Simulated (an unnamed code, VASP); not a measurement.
Two plane-wave programs on Te

File INCAR:

```
SYSTEM = Te
PREC = Accurate
ENCUT = 600
EDIFF = 1E-6
ISMEAR = 0
SIGMA = 0.1
LREAL = .FALSE.
LASPH = .TRUE.
NELM = 100
ALGO = Normal
ISIF = 3
LWAVE = .FALSE.
LCHARG = .FALSE.
GGA = PE
IBRION = 2
NSW = 90
EDIFFG = -0.04
```

File KPOINTS:

```
regular mesh
0
G
  4 4 4
  0 0 0
```

POSCAR

```
Te
1.0
    6.4669384210      0.0000000000      0.0000000000
    0.0000000000      6.4669384210      0.0000000000
    0.0000000000      0.0000000000      6.4669384210
Te
8
Direct
    0.5000000000      0.5000000000      0.5000000000
    0.0000000000      0.0000000000      0.0000000000
    0.2500000000      0.0000000000      0.5000000000
    0.5000000000      0.2500000000      0.0000000000
    0.5000000000      0.7500000000      0.0000000000
    0.7500000000      0.0000000000      0.5000000000
    0.0000000000      0.5000000000      0.7500000000
    0.0000000000      0.5000000000      0.2500000000
```

Input for the unnamed code:

```yaml
crystal:
  lattice:
    - [6.466938421, 0.0, 0.0]
    - [0.0, 6.466938421, 0.0]
    - [0.0, 0.0, 6.466938421]
  atoms:
    - { symbol: Te, position: [0.5, 0.5, 0.5] }
    - { symbol: Te, position: [0.0, 0.0, 0.0] }
    - { symbol: Te, position: [0.25, 0.0, 0.5] }
    - { symbol: Te, position: [0.5, 0.25, 0.0] }
    - { symbol: Te, position: [0.5, 0.75, 0.0] }
    - { symbol: Te, position: [0.75, 0.0, 0.5] }
    - { symbol: Te, position: [0.0, 0.5, 0.75] }
    - { symbol: Te, position: [0.0, 0.5, 0.25] }
basis:
  ecutwfc: 420
kpoints:
  mp_grid: { grid: [4, 4, 4] }
hamiltonian:
  xc: pbe
scf:
  occupations: { method: gaussian, width: 0.1 }
  lower_state_search: "off"
output:
  forces: true
  stress: true
  eigenvalues: true
relax:
  adjacent_minimum: "off"
  f_tol: 0.04
  max_steps: 70
  cell: { stress_tol: 0.4 }
```

Alike in both runs: task relaxation of cell and atoms; functional PBE; k mesh 4 × 4 × 4; occupations gaussian, width 0.1 eV; no spin polarisation.

|  | VASP | unnamed code |
| --- | --- | --- |
| version | VASP 6.6.1 | unnamed code |
| potentials or method | VASP PAW PBE potentials, release 64 (Te), cutoff 600 eV | scalar-relativistic, plane waves, PAW |
| valence electrons in the cell | 48 | 128 |

```csv
,VASP,unnamed code,unnamed code less VASP
"gap on the k mesh at the Fermi level, each at its own relaxed structure (eV)",none,none,-
relaxed volume (Å³/atom),29.13,29.10,-0.035
relaxed cell length with the largest relative difference (Å),6.154,6.152,-0.0025
```

A gap of «none» marks a metal or a gap that the smearing closes. VASP's potentials hold 48 valence electrons a cell and the unnamed code's 128, so a difference there can come from the potentials and not from the codes.

Spin-orbit coupling is off throughout. Noted on VASP's run: too few bands were computed for a metal, which may touch its energy and stress.

Follow-up:

The output of the VASP run above holds a warning:

```
Your highest band is occupied at some k-points! Unless you are
performing a calculation for an insulator or semiconductor, without
unoccupied bands, you have included TOO FEW BANDS!! Please increase
the parameter NBANDS in file INCAR to ensure that the highest band
is unoccupied at all k-points. It is always recommended to include
a few unoccupied bands to accelerate the convergence of
molecular-dynamics runs (even for insulators or semiconductors),
since the presence of unoccupied bands improves wavefunction
prediction and helps to suppress 'band-crossings'.
```

With 29 bands the highest one wasn't always empty. A run without an empty band can't tell whether further states should be occupied, and if they should, its results are off.

The run was repeated with this line in the INCAR, all else as before:

```
NBANDS = 41
```

The warning no longer appears.

|  | first run | second run |
| --- | --- | --- |
| energy per atom, σ → 0 (eV) | -2.6647 | -2.6687 |
| relaxed volume per atom (Å³) | 29.13 | 29.10 |
| relaxed length of the first cell vector (Å) | 6.154 | 6.152 |

With the change the energy per atom falls by 0.0040 eV. As far as this setting goes, the second run's values are the better ones. But the second run ends far from its input cell, whose plane waves it kept, so it should be relaxed again from there. The other settings and the input cell are as before, and weren't tested.

Both runs used VASP 6.6.1, the later one in a build with local bug fixes that don't change this comparison.
